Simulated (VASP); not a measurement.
# ZrO2 (Cubic zirconia) (Fm-3m) in VASP: G0W0 quasiparticle levels with PBE

Aim: the G0W0 quasiparticle levels of ZrO2 (Cubic zirconia) with PBE.

All numbers are computed with VASP 6.6.1; they aren't measurements. Logs are shortened: lines on timing, memory, paths and dates and some standing lists are left out, and cuts for length are marked.

**1. The cell of the first run**

It takes space group Fm-3m (No. 225, cubic). Conventional cell: a = 5.089 Å, b = 5.089 Å, c = 5.089 Å, α = 90.00°, β = 90.00°, γ = 90.00°. Within 2.9 Å of Zr (site symmetry m-3m) lie 8 O at 2.20 Å. Within 2.9 Å of O (site symmetry -43m) lie 4 Zr at 2.20 Å and 6 O at 2.54 Å.

**2. G0W0 quasiparticle levels, PBE**

Input file POSCAR:

```
ZrO2
1.0
    0.0000000000      2.5447136188      2.5447136188
    2.5447136188      0.0000000000      2.5447136188
    2.5447136188      2.5447136188      0.0000000000
Zr O
1 2
Direct
    0.0000000000      0.0000000000      0.0000000000
    0.2500000000      0.2500000000      0.2500000000
    0.7500000000      0.7500000000      0.7500000000
```

Input file INCAR.step1:

```
SYSTEM = ZrO2
PREC = Accurate
ENCUT = 500
EDIFF = 1E-8
ISMEAR = 0
SIGMA = 0.01
LREAL = .False.
LASPH = .True.
NELM = 80
ALGO = Normal
LWAVE = .True.
LCHARG = .False.
GGA = PE
```

Input file INCAR.step2:

```
SYSTEM = ZrO2
PREC = Accurate
ENCUT = 500
EDIFF = 1E-8
ISMEAR = 0
SIGMA = 0.01
LREAL = .False.
LASPH = .True.
NELM = 1
ALGO = Exact
LWAVE = .True.
LCHARG = .False.
GGA = PE
NBANDS = 102
LOPTICS = .True.
ISTART = 1
```

Input file INCAR.step3:

```
SYSTEM = ZrO2
PREC = Accurate
ENCUT = 500
EDIFF = 1E-8
ISMEAR = 0
SIGMA = 0.01
LREAL = .False.
LASPH = .True.
ALGO = EVGW0
LWAVE = .False.
LCHARG = .False.
GGA = PE
NELMGW = 1
NBANDS = 102
ENCUTGW = 60.0
NOMEGA = 48
PRECFOCK = Fast
ISTART = 1
NBANDSGW = 20
```

Input file KPOINTS:

```
regular mesh
0
Gamma
  4 4 4
  0 0 0
```

Potentials or basis: VASP PAW PBE potentials, release 64 (Zr_sv_GW, O_GW).

Started as:

```sh
> cat potpaw_PBE.64/Zr_sv_GW/POTCAR potpaw_PBE.64/O_GW/POTCAR > POTCAR
> cp INCAR.step1 INCAR
> mpirun -np 1 vasp_std > vasp.out
> cp INCAR.step2 INCAR
> mpirun -np 1 vasp_std > vasp.out
> cp INCAR.step3 INCAR
> mpirun -np 1 vasp_std > vasp.out
```

OUTCAR:

```text
SYSTEM = ZrO2
   PREC = Accurate
   ENCUT = 500
   EDIFF = 1E-8
   ISMEAR = 0
   LREAL = .False.
   LASPH = .True.
   GGA = PE
   NELMGW = 1
   ENCUTGW = 60.0
   PRECFOCK = Fast
   ISTART = 1

 ion  position               nearest neighbor table
   1  0.000  0.000  0.000-   3 2.20   3 2.20   3 2.20   2 2.20   3 2.20   2 2.20   2 2.20   2 2.20

   2  0.250  0.250  0.250-   1 2.20   1 2.20   1 2.20   1 2.20
   3  0.750  0.750  0.750-   1 2.20   1 2.20   1 2.20   1 2.20

  LATTYP: Found a face centered cubic cell.
 ALAT       =     5.0894272376

  Lattice vectors:

 A1 = (   0.0000000000,   2.5447136188,   2.5447136188)
 A2 = (   2.5447136188,   0.0000000000,   2.5447136188)
 A3 = (   2.5447136188,   2.5447136188,   0.0000000000)

Analysis of symmetry for initial positions (statically):
=====================================================================
 Subroutine PRICEL returns:
 Original cell was already a primitive cell.

 Routine SETGRP: Setting up the symmetry group for a
 face centered cubic supercell.

 Subroutine GETGRP returns: Found 48 space group operations
 (whereof 48 operations were pure point group operations)
 out of a pool of 48 trial point group operations.

The static configuration has the point symmetry O_h .

Analysis of symmetry for dynamics (positions and initial velocities):
=====================================================================
 Subroutine PRICEL returns:
 Original cell was already a primitive cell.

 Routine SETGRP: Setting up the symmetry group for a
 face centered cubic supercell.

 Subroutine GETGRP returns: Found 48 space group operations
 (whereof 48 operations were pure point group operations)
 out of a pool of 48 trial point group operations.

The dynamic configuration has the point symmetry O_h .

 Subroutine INISYM returns: Found 48 space group operations
 (whereof 48 operations are pure point group operations),
 and found     1 'primitive' translations

----------------------------------------------------------------------------------------

                                     Primitive cell

  volume of cell :      32.9569

  direct lattice vectors                    reciprocal lattice vectors
     0.000000000  2.544713619  2.544713619    -0.196485764  0.196485764  0.196485764
     2.544713619  0.000000000  2.544713619     0.196485764 -0.196485764  0.196485764
     2.544713619  2.544713619  0.000000000     0.196485764  0.196485764 -0.196485764

  length of vectors
     3.598768512  3.598768512  3.598768512     0.340323327  0.340323327  0.340323327

  position of ions in fractional coordinates (direct lattice)
     0.000000000  0.000000000  0.000000000
     0.250000000  0.250000000  0.250000000
     0.750000000  0.750000000  0.750000000

  ion indices of the primitive-cell ions
   primitive index   ion index
                 1           1
                 2           2
                 3           3

----------------------------------------------------------------------------------------

 KPOINTS: regular mesh

Automatic generation of k-mesh.
 Grid dimensions read from file:
 generate k-points for:    4    4    4

 Generating k-lattice:

  Cartesian coordinates                     Fractional coordinates (reciprocal lattice)
    -0.049121441  0.049121441  0.049121441     0.250000000  0.000000000  0.000000000
     0.049121441 -0.049121441  0.049121441     0.000000000  0.250000000  0.000000000
     0.049121441  0.049121441 -0.049121441     0.000000000  0.000000000  0.250000000

  Length of vectors
     0.085080832  0.085080832  0.085080832

  Shift w.r.t. Gamma in fractional coordinates (k-lattice)
     0.000000000  0.000000000  0.000000000

 Subroutine IBZKPT returns following result:
 ===========================================

 Found      8 irreducible k-points:

 Following reciprocal coordinates:
            Coordinates               Weight
  0.000000  0.000000  0.000000      1.000000
  0.250000  0.000000  0.000000      8.000000
  0.500000  0.000000  0.000000      4.000000
  0.250000  0.250000  0.000000      6.000000
  0.500000  0.250000  0.000000     24.000000
 -0.250000  0.250000  0.000000     12.000000
  0.500000  0.500000  0.000000      3.000000
 -0.250000  0.500000  0.250000      6.000000
   k-points           NKPTS =      8   k-points in BZ     NKDIM =     64   number of bands    NBANDS=    102
   number of dos      NEDOS =    301   number of ions     NIONS =      3
   total plane-waves  NPLWV =  21952
   dimension x,y,z NGX =    28 NGY =   28 NGZ =   28
   dimension x,y,z NGXF=    56 NGYF=   56 NGZF=   56
   ions per type =               1   2
   NGX,Y,Z   is equivalent  to a cutoff of  12.93, 12.93, 12.93 a.u.
   NGXF,Y,Z  is equivalent  to a cutoff of  25.87, 25.87, 25.87 a.u.
 SYSTEM =  ZrO2
   PREC   = accura    normal or accurate (medium, high low for compatibility)
   ISTART =      1    job   : 0-new  1-cont  2-samecut
   ICHARG =      0    charge: 1-file 2-atom 10-const
   ISPIN  =      1    spin polarized calculation?
   LNONCOLLINEAR =      F non collinear calculations
   LSORBIT =      F    spin-orbit coupling
   LASPH  =      T    aspherical Exc in radial PAW
   ENCUT  =  500.0 eV  36.75 Ry    6.06 a.u.   6.56  6.56  6.56*2*pi/ulx,y,z
   NELM   =     60;   NELMIN=  2; NELMDL=  0     # of ELM steps
   EDIFF  = 0.1E-07   stopping-criterion for ELM
   LREAL  =      F    real-space projection
   EDIFFG = 0.1E-06   stopping-criterion for IOM
   NSW    =      0    number of steps for IOM
   IBRION =     -1    ionic relax: 0-MD 1-quasi-New 2-CG
   NFREE  =      0    steps in history (QN), initial steepest desc. (CG)
   ISIF   =      0    stress and relaxation
   ISYM   =      3    0-nonsym 1-usesym 2-fastsym
   POTIM  = 0.5000    time-step for ionic-motion
   TEBEG  =    0.0;   TEEND  =   0.0 temperature during run
   PSTRESS=    0.0 pullay stress
   NELECT =      24.0000    total number of electrons
   NUPDOWN=      -1.0000    fix difference up-down
   EMIN   =  10.00;   EMAX   =-10.00  energy-range for DOS
   EFERMI =   0.00;   METHOD = LEGACY
   ISMEAR =     0;   SIGMA  =   0.01  broadening in eV -4-tet -1-fermi 0-gaus
   EFERMI_NEDOS =   21; number of points for ismear=-14 and -15
   IALGO  =     38    algorithm
   IMIX   =      4    mixing-type and parameters
     AMIX     =   0.40;   BMIX     =  1.00
     AMIX_MAG =   1.60;   BMIX_MAG =  1.00
  volume/ion in A,a.u.               =      10.99        74.13
  Fermi-wavevector in a.u.,A,eV,Ry     =   1.472865  2.783312 29.515552  2.169332
  Thomas-Fermi vector in A             =   2.587828
   LORBIT       =      0    0 simple, 1 ext, 2 COOP (PROOUT), +10 PAW based schemes
   GGA     = PE    functional components
   LHFCALC =     T    Hartree Fock is set to
   PRECFOCK=fast      Normal, Fast or Accurate (Low or Medium for compatibility)
   ENCUT4O =  -1.0   cutoff for four orbital integrals eV
   NKREDX  =     1    reduce k-point grid by
   NKREDY  =     1    reduce k-point grid by
   NKREDZ  =     1    reduce k-point grid by
   AEXX    =    1.0000 exact exchange contribution
   HFSCREEN=    0.0000 screening length (either q_TF or 0.3 A-1)
   HFSCREENC=   0.0000 screening length for correlation (either q_TF or 0.3 A-1)
   ENCUTFOCK=  -1.0 apply spherical cutoff to Coloumb kernel
   IVDW    =     0    specifies the selected vdW correction
   LEPSILON=     F    determine dielectric tensor
   LRPA    =     F    only Hartree local field effects (RPA)
   LRPAFORCE           =     F    calculate RPA forces
   ENCUTGW             =  60.0    cutoff for response function in eV
   ENCUTGWSOFT         =  48.0    soft cutoff for Coulomb kernel in GW response function in eV
   ENCUTLF             =  -1.0    cutoff for local field effects
   NELMGW              =     1    number of iterations in solving QP/BSE equation
   NELMHF              =     1    number of iterations in the inner HF iteration
   NKREDLFX            =     1    NKREDLFY  =   1   NKREDLFZ  =   1
 non-spin polarized calculation
 Gauss-broadening in eV      SIGMA  =   0.01
  energy-cutoff  :      500.00
  volume of cell :       32.96
 maximum number of plane-waves:       869
 NGX is ok and might be reduce to    28
  NGX = 16; NGY = 16; NGZ = 16
   NGX = 13   NGY = 13   NGZ = 13
 maximum number of plane-waves:        43
 NGX is ok and might be reduce to    10

 QP shifts <psi_nk| G(iteration)W_0 |psi_nk>: iteration 1
 for sc-GW calculations column KS-energies equals QP-energies in previous step
 and V_xc(KS)=  KS-energies - (<T + V_ion + V_H > + <T+V_H+V_ion>^1  + <V_x>^1)

 k-point   1 :       0.0000    0.0000    0.0000
  band No.  KS-energies  QP-energies   sigma(KS)   V_xc(KS)     V^pw_x(r,r')   Z            occupation Imag(sigma)

      1     -40.9438     -42.9122     -23.5788     -20.6358     -34.2796       0.6689       2.0000       1.2878
      2     -18.7701     -20.1213     -21.3178     -19.5151     -27.6444       0.7496       2.0000       0.6201
      3     -18.7701     -20.1213     -21.3178     -19.5151     -27.6444       0.7496       2.0000       0.6201
      4     -18.7701     -20.1213     -21.3178     -19.5151     -27.6444       0.7496       2.0000       0.6201
      5     -11.0744     -12.9005     -21.4781     -18.8709     -30.5903       0.7004       2.0000       1.2573
      6      -8.5155     -10.5806     -23.4828     -20.6946     -32.0196       0.7407       2.0000       1.0703
[... 12 lines left out ...]
     19      21.5185      22.0809      -9.6654     -10.3486      -4.3320       0.8232       0.0000      -0.4191
     20      21.5185      22.0809      -9.6654     -10.3486      -4.3320       0.8232       0.0000      -0.4191

 k-point   2 :       0.2500    0.0000    0.0000
  band No.  KS-energies  QP-energies   sigma(KS)   V_xc(KS)     V^pw_x(r,r')   Z            occupation Imag(sigma)

      1     -40.9196     -42.8959     -23.5949     -20.6525     -34.2818       0.6717       2.0000       1.2740
      2     -19.1329     -20.4644     -21.0486     -19.2427     -27.7918       0.7373       2.0000       0.8011
      3     -18.8051     -20.1621     -21.2988     -19.4879     -27.6540       0.7493       2.0000       0.6391
      4     -18.8051     -20.1621     -21.2988     -19.4879     -27.6540       0.7493       2.0000       0.6391
      5     -10.3895     -12.2553     -21.9593     -19.3364     -30.7096       0.7114       2.0000       1.1764
      6      -8.9493     -10.9472     -23.0722     -20.3426     -31.6270       0.7320       2.0000       1.0913
[... 12 lines left out ...]
     19      20.4886      21.2718     -11.1902     -12.1530      -5.7587       0.8134       0.0000      -0.4365
     20      23.3493      24.0184     -10.1529     -10.9635      -4.5027       0.8254       0.0000      -0.5588

 k-point   3 :       0.5000    0.0000    0.0000
  band No.  KS-energies  QP-energies   sigma(KS)   V_xc(KS)     V^pw_x(r,r')   Z            occupation Imag(sigma)

      1     -40.8960     -42.8886     -23.6106     -20.6706     -34.2843       0.6778       2.0000       1.2606
      2     -19.4537     -20.7746     -20.8327     -19.0280     -27.9004       0.7319       2.0000       0.9511
      3     -18.8400     -20.2004     -21.2807     -19.4616     -27.6655       0.7478       2.0000       0.6589
      4     -18.8400     -20.2004     -21.2807     -19.4616     -27.6655       0.7478       2.0000       0.6589
      5     -10.1124     -12.0041     -22.1615     -19.5063     -31.0660       0.7125       2.0000       1.2016
      6      -8.8683     -10.8318     -23.1205     -20.4707     -31.2588       0.7410       2.0000       1.0153
[... 12 lines left out ...]
     19      21.1304      22.3918     -13.2948     -14.8603      -7.6987       0.8057       0.0000      -0.5061
     20      26.2051      27.3429     -11.6358     -13.0304      -5.6637       0.8159       0.0000      -0.6485
[... 73 lines left out ...]
 k-point   7 :       0.5000    0.5000    0.0000
  band No.  KS-energies  QP-energies   sigma(KS)   V_xc(KS)     V^pw_x(r,r')   Z            occupation Imag(sigma)

      1     -40.8808     -42.8953     -23.6186     -20.6831     -34.2853       0.6862       2.0000       1.2523
      2     -19.5089     -20.8084     -20.8062     -19.0310     -27.9745       0.7321       2.0000       0.9707
      3     -18.9444     -20.3097     -21.2121     -19.3702     -27.6785       0.7413       2.0000       0.7135
      4     -18.9444     -20.3097     -21.2121     -19.3702     -27.6785       0.7413       2.0000       0.7135
      5      -9.7266     -11.6415     -22.4745     -19.8024     -31.3062       0.7167       2.0000       1.1720
      6      -8.9530     -10.8867     -23.0538     -20.4440     -31.0895       0.7409       2.0000       0.9993
[... 12 lines left out ...]
     19      20.8031      21.4899     -10.7915     -11.6523      -4.9375       0.7979       0.0000      -0.7115
     20      23.3581      24.8468     -13.2973     -15.1330      -7.2955       0.8110       0.0000      -0.7230

 k-point   8 :      -0.2500    0.5000    0.2500
  band No.  KS-energies  QP-energies   sigma(KS)   V_xc(KS)     V^pw_x(r,r')   Z            occupation Imag(sigma)

      1     -40.8808     -42.9020     -23.6188     -20.6833     -34.2857       0.6886       2.0000       1.2523
      2     -19.2387     -20.5690     -20.9913     -19.1860     -27.8414       0.7369       2.0000       0.8501
      3     -19.2387     -20.5690     -20.9913     -19.1860     -27.8414       0.7369       2.0000       0.8501
      4     -18.9484     -20.3122     -21.2067     -19.3629     -27.6719       0.7397       2.0000       0.7132
      5      -9.3236     -11.2401     -22.7854     -20.1428     -31.1867       0.7252       2.0000       1.0767
      6      -9.3236     -11.2401     -22.7854     -20.1428     -31.1867       0.7252       2.0000       1.0767
[... 12 lines left out ...]
     19      23.0890      24.0206     -11.9508     -13.1069      -6.0490       0.8059       0.0000      -0.6431
     20      23.0890      24.0206     -11.9508     -13.1069      -6.0490       0.8059       0.0000      -0.6431
```

It took 80 s on 1 thread of Intel Xeon 6975P-C (Granite Rapids), shared host; peak memory 0.3 GiB.

Results:

```
Band gap on the k mesh, mean-field level : 3.36 eV, indirect (least direct gap 3.81 eV)
Quasiparticle gap                        : 4.71 eV
Least direct quasiparticle gap           : 5.09 eV
```

Caveat: the k points lie up to 0.53 Å⁻¹ apart; screening cutoff and mesh are small and nothing is extrapolated, so the quasiparticle values aren't converged.

Checking the settings:

There is a fault in the input of the VASP run above. The frequency grid, with NOMEGA = 48 and OMEGAMAX left to VASP, is too coarse. By default VASP stretches the grid to reach the deepest valence level, and Zr_sv_GW holds deep semicore states, so few points are left for the transitions near the gap.

The run was repeated with these lines in the INCAR, and nothing else changed:

```
NOMEGA = 96
OMEGAMAX = 30
```

A third run, with NOMEGA = 192, tests whether that is enough.

|  | first run | second run | third run |
| --- | --- | --- | --- |
| quasiparticle gap (eV) | 4.71 | 4.65 | 4.64 |
| least direct quasiparticle gap (eV) | 5.09 | 5.03 | 5.02 |

The coarse grid made the gap 0.06 eV wider than the second run's. Refining further moves it by only 0.01 eV, so about 4.64 eV is the value to keep from these settings. The k mesh, the bands and the response cutoff are unchanged, so this says nothing about their convergence.

All runs used VASP 6.6.1, the later ones in a build with local bug fixes that don't change this comparison. The second took 111 s on one core of an Intel Xeon 6975P-C, on a shared host.
